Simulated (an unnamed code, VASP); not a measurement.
# ZrTeSe in two plane-wave programs

Wanted: the spread between two codes on one cell, functional and k mesh. The cell is taken from a series of runs on this material, whose earlier steps may have relaxed, scaled, displaced or heated it; both programs get it as it stands.

Calculated with the unnamed code; plane waves, with VASP 6.6.1 beside it; PBE.

## Step 1: The starting structure

The cell holds 3 atoms: 1 Zr, 1 Se and 1 Te. Cell: a = 3.889 Å, b = 3.802 Å, c = 30.000 Å, α = 90.0°, β = 90.0°, γ = 120.8°. Vacuum lies along c.

## Step 2: unnamed code: zone-centre phonons, PBE, pair 1

The unnamed code runs on its PAW soft_1 files.

Second derivatives magnify differences that forces hide, and they need a tight electronic threshold.

Input file input.yaml:

```yaml
crystal:
  lattice:
    - [3.8889826561, 0.0, 0.0]
    - [-1.9444913281, 3.2669190417, 0.0]
    - [0.0, 0.0, 30.0]
  atoms:
    - { symbol: Zr, position: [-0.0009144815, -0.0018289629, 0.33670531] }
    - { symbol: Se, position: [0.3366659251, 0.6733318503, 0.3871014147] }
    - { symbol: Te, position: [0.6642485563, 0.3284971125, 0.2728599419] }
  periodic: [true, true, false]
kpoints:
  mp_grid: { grid: [12, 12, 1] }
hamiltonian:
  xc: pbe
  pseudopotentials: { kind: paw, paw: { folder: soft_1 } }
scf:
  occupations: { method: methfessel_paxton, width: 0.2 }
output:
  eigenvalues: true
phonons:
  method: dfpt
```

Command:

```bash
> dft run input.yaml --threads 4 --pin off --max-ram 16384MiB --backend cpu --events-out ev --progress --plain --runs-dir out
```

Numbers of over 12 decimals in the logs are rounded to 6 here.

Output:

```text
zone centre: on kpoints.mp_grid the ground state, and the responses unless they are solved on pairs of k-points, stand on 43 of the mesh's 144 k-points, reduced under 2 symmetry operations, with k and −k counted as one. Each operation leaves every solved displacement unchanged or reverses it
Engine: dft, aarch64-unknown-linux-gnu
Pseudopotentials: kind: paw
Pseudopotential: Zr, paw, valence charge 12, recommended cutoff 420 eV (normal), soft_1/Zr.paw
Pseudopotential: Se, paw, valence charge 16, recommended cutoff 420 eV (normal), soft_1/Se.paw
Pseudopotential: Te, paw, valence charge 16, recommended cutoff 420 eV (normal), soft_1/Te.paw
Functional definition: PBE
  parameter kappa = 0.804
  parameter beta = 0.066725
  exchange = pbe_x(kappa = kappa, mu = beta*pi^2/3)
  correlation = pbe_c(beta = beta)
Crystal: 3 atoms, lattice volume = 381.150 Å³
Basis set: ecut = 420 eV, 7465 PW (Γ), exchange–correlation on 54×54×432 points (8 copies of the dense FFT grid, shifted against one another)
Bands: 27, of which v1, the nominal top of the filled ones, is band 22 counted from 1 (21 counted from 0)
Symmetry: 2 space group operations
k-points: 43 of 144 (time reversal used)
Non-local potential: Zr, projectors of the file, l = 0: 3, l = 1: 2, l = 2: 2, l = 3: 1
Non-local potential: Se, projectors of the file, l = 0: 2, l = 1: 2, l = 2: 3, l = 3: 1
Non-local potential: Te, projectors of the file, l = 0: 2, l = 1: 2, l = 2: 2, l = 3: 1
PAW form: soft (Blöchl's): semilocal exchange-correlation on the pseudo side does not see the compensation charge
PAW one-centre angular grid: Zr, 590 points (default); XC on 64 Gauss nodes
PAW one-centre angular grid: Se, 590 points (default); XC on 64 Gauss nodes
PAW one-centre angular grid: Te, 590 points (default); XC on 64 Gauss nodes
Initial density: superposition of atomic densities (neutral atoms: chi_scale 0, normalization atom)
Initial wavefunctions: pseudopotential atomic-orbital guess
Functional: x = pbe(κ = 0.804, μ = 0.219515), c = pbe(β = 0.066725)
iter 1 solved again at ethr=3.05e-3 eV; its pass at ethr=3.10e-3 eV (dr2=1.34e0 eV) is discarded
SCF iter   1: F=—  HF=-16636.686631 eV  |F-HF|=—  |Δ(HF+E_count)|=         —  Δρ=1.43e-2  dr2=1.35e0  ethr=3.05e-3  ⟨swp⟩=1.0  Hψ=9521  notcnv=0
preconditioner: auto → LDOS  [metal: Δε(μ)=0.041 eV  Ē_g=7.656 eV  σ=0.200 eV  W_gap=0.17  n_scr=30 (ndim 8)  ℏωp=7.6 eV  f_vac=0.749  D(μ)=0.70/eV (n_scr^D=4)  β→1.0]
SCF iter   2: F=—  HF=-16636.826977 eV  |F-HF|=—  |Δ(HF+E_count)|=   1.40e-1  S|Δr|=    0.00e0  Δρ=1.12e-2  dr2=2.48e0  ethr=3.05e-3  ⟨swp⟩=6.8  Hψ=3695  notcnv=0  defer=4
SCF iter   3: F=—  HF=-16636.379308 eV  |F-HF|=—  |Δ(HF+E_count)|=   4.48e-1  S|Δr|=    0.00e0  Δρ=3.22e-3  dr2=2.91e-1  ethr=3.05e-3  ⟨swp⟩=4.4  Hψ=3091  notcnv=0  defer=6
SCF iter   4: F=—  HF=-16636.351552 eV  |F-HF|=—  |Δ(HF+E_count)|=   2.78e-2  S|Δr|=    0.00e0  Δρ=1.14e-3  dr2=7.40e-3  ethr=6.62e-4  ⟨swp⟩=2.6  Hψ=1651  notcnv=0  defer=6
SCF iter   5: F=—  HF=-16636.350510 eV  |F-HF|=—  |Δ(HF+E_count)|=   1.04e-3  S|Δr|=    0.00e0  Δρ=2.95e-4  dr2=4.52e-4  ethr=1.68e-5  ⟨swp⟩=3.7  Hψ=2617  notcnv=0  defer=6
SCF iter   6: F=—  HF=-16636.350578 eV  |F-HF|=—  |Δ(HF+E_count)|=   6.81e-5  S|Δr|=    0.00e0  Δρ=8.00e-5  dr2=2.69e-5  ethr=1.03e-6  ⟨swp⟩=3.3  Hψ=2396  notcnv=0  defer=6
SCF iter   7: F=—  HF=-16636.350599 eV  |F-HF|=—  |Δ(HF+E_count)|=   2.08e-5  S|Δr|=    0.00e0  Δρ=1.80e-5  dr2=1.66e-6  ethr=6.11e-8  ⟨swp⟩=3.1  Hψ=2073  notcnv=0  defer=6
SCF iter   8: F=—  HF=-16636.350678 eV  |F-HF|=—  |Δ(HF+E_count)|=   7.90e-5  S|Δr|=    0.00e0  Δρ=5.87e-6  dr2=8.14e-8  ethr=3.76e-9  ⟨swp⟩=4.0  Hψ=2736  notcnv=0  defer=6
SCF iter   9: F=—  HF=-16636.350678 eV  |F-HF|=—  |Δ(HF+E_count)|=   4.90e-7  S|Δr|=    0.00e0  Δρ=1.28e-6  dr2=7.15e-9  ethr=1.85e-10  ⟨swp⟩=3.1  Hψ=2130  notcnv=0  defer=6
SCF iter  10: F=—  HF=-16636.350678 eV  |F-HF|=—  |Δ(HF+E_count)|=   3.45e-8  S|Δr|=    0.00e0  Δρ=3.02e-7  dr2=4.70e-10  ethr=1.62e-11  ⟨swp⟩=3.5  Hψ=2583  notcnv=0  defer=6
SCF iter  11: F=—  HF=-16636.350678 eV  |F-HF|=—  |Δ(HF+E_count)|=   2.67e-9  S|Δr|=    0.00e0  Δρ=1.06e-7  dr2=7.58e-11  ethr=1.07e-12  ⟨swp⟩=3.1  Hψ=2428  notcnv=0  defer=6
SCF iter  12: F=-16636.350678 eV  HF=-16636.350678 eV  |F-HF|=4.15e-10  |Δ(HF+E_count)|=  9.31e-10  S|Δr|=    0.00e0  Δρ=3.08e-8  dr2=2.84e-12  ethr=1.00e-12  ⟨swp⟩=16.4  Hψ=10203  notcnv=0
SCF 1 converged in 12 iterations: F = -16636.350678 eV  dr2 = 2.84e-12
  greatest PAW one-centre occupation: 1.000 electrons in one spin orbital (limit 2), on the Se atom at site 1 (counted from 0), in its partial waves of l = 2
DFPT response loops at Γ: preconditioner auto → none (partly filled bands, converged f_vac=0.756); β = 0.50; Broyden in place of MSR1
SCF converged after 12 iterations
Stability not checked: this state was not tested for a lower state beside it, because cold or Methfessel-Paxton smearing, or corrected tetrahedra, fill the levels in a way that the test cannot read (fill_not_monotonic; see scf.lower_state_search)
Free energy (F): -16636.350678 eV
Harris-Foulkes:  -16636.350678 eV  (|F-HF|=4.15e-10)
Internal energy: -16636.349431 eV  (E = F + TS)
E sigma→0 (E₀):  -16636.350366 eV
Entropy (-TS):   -0.001247 eV (-0.416 meV/atom)
Fermi energy:    -4.887879 eV
Step filling:    the computed levels leave a gap of 0.0227 eV = 0.1 smearing widths at the electron count; against every level under it full and every level over it empty, smearing changes F+E_penalty+E_count by -2.053 meV and its σ→0 estimate by -1.741 meV
--- Per-component energies (eV) ---
  E_band       = -1396.928643
  E_kinetic    = 598.379739
  E_local      = -83863.295865  (includes V_loc(G=0)·N_el)
  E_nonlocal   = -214.528997
  E_hartree    = 41568.780090
  E_xc         = -362.415418
  E_vxc        = -375.222443  (∫ρ·V_xc dr)
  E_paw        = -9765.844117  (= ΣΔE_a)
  E_vpaw       = -679.820942  (= ΣTr[D̂ρ^β])
  E_aug_tail   = -0.000316  (compensation charges beyond the density's cutoff)
  E_ewald      = 35402.575452
  E_smearing   = -0.001247  (= −TS)
  E_closure    = -0.000000  (closes the sum)
  Σ components = -16636.350678   (vs F -16636.350678, Δ=0.00e0)
--- Band table (eV; the first three rows and the last of 43) ---
  k-point 0: bands = [... 18 lower, -7.4540, -6.6031, -4.6346, -4.4439, -4.2500, -4.0580, -3.7884, -1.0612, ... 1 higher]
  k-point 1: bands = [... 18 lower, -7.6255, -6.3895, -5.1804, -5.0392, -3.9960, -3.8393, -3.5469, -1.3785, ... 1 higher]
  k-point 2: bands = [... 18 lower, -7.5910, -6.4528, -6.0135, -5.4911, -4.1613, -3.3848, -3.2778, -1.8025, ... 1 higher]
  k-point 42: bands = [... 18 lower, -7.9454, -7.6279, -7.2742, -6.7069, -3.7329, -3.2833, -2.6589, -1.6788, ... 1 higher]
--- Phonons (Γ-DFPT): 9 representative perturbations + reference, on 43 of 144 k-points (Σ response iterations 43) ---
  k mesh reduced under 2 symmetry operations, with k and −k counted as one. Each operation leaves every solved displacement unchanged or reverses it
  ASR residual: 1.159e-4 → 0.000e0 eV/Å²; symmetrization residual: 1.961e-5 eV/Å²
  ASR residual per site (eV/Å²): 1.16e-4 3.41e-5 3.60e-5
  Γ frequencies (cm⁻¹): 0.00 0.00 0.00 90.59 93.74 142.42 147.51 154.73 244.32
  non-analytic LO–TO correction: not included (Born effective charges unavailable; polar crystals: no LO–TO splitting at Γ)
```

Wall time 2.4 min (4 threads of Arm Neoverse V2, shared host); peak memory 1.9 GiB.

(Continued in part 2 of 3.)

[Lines on the potential files, build, host, timing and source positions are cut from VASP's logs without a mark.]

[Logs are printed without paths, hosts, clocks, repeated set-up lines and the standing remarks that a program may print on its own settings, such as how far it seeks lower states.]

[Hosts, paths, dates, database ids (printed as entryN), source tags and the programs' standing remarks are cut or masked in the printed files.]

[VASP runs that did not converge can be left out without a line of their own.]
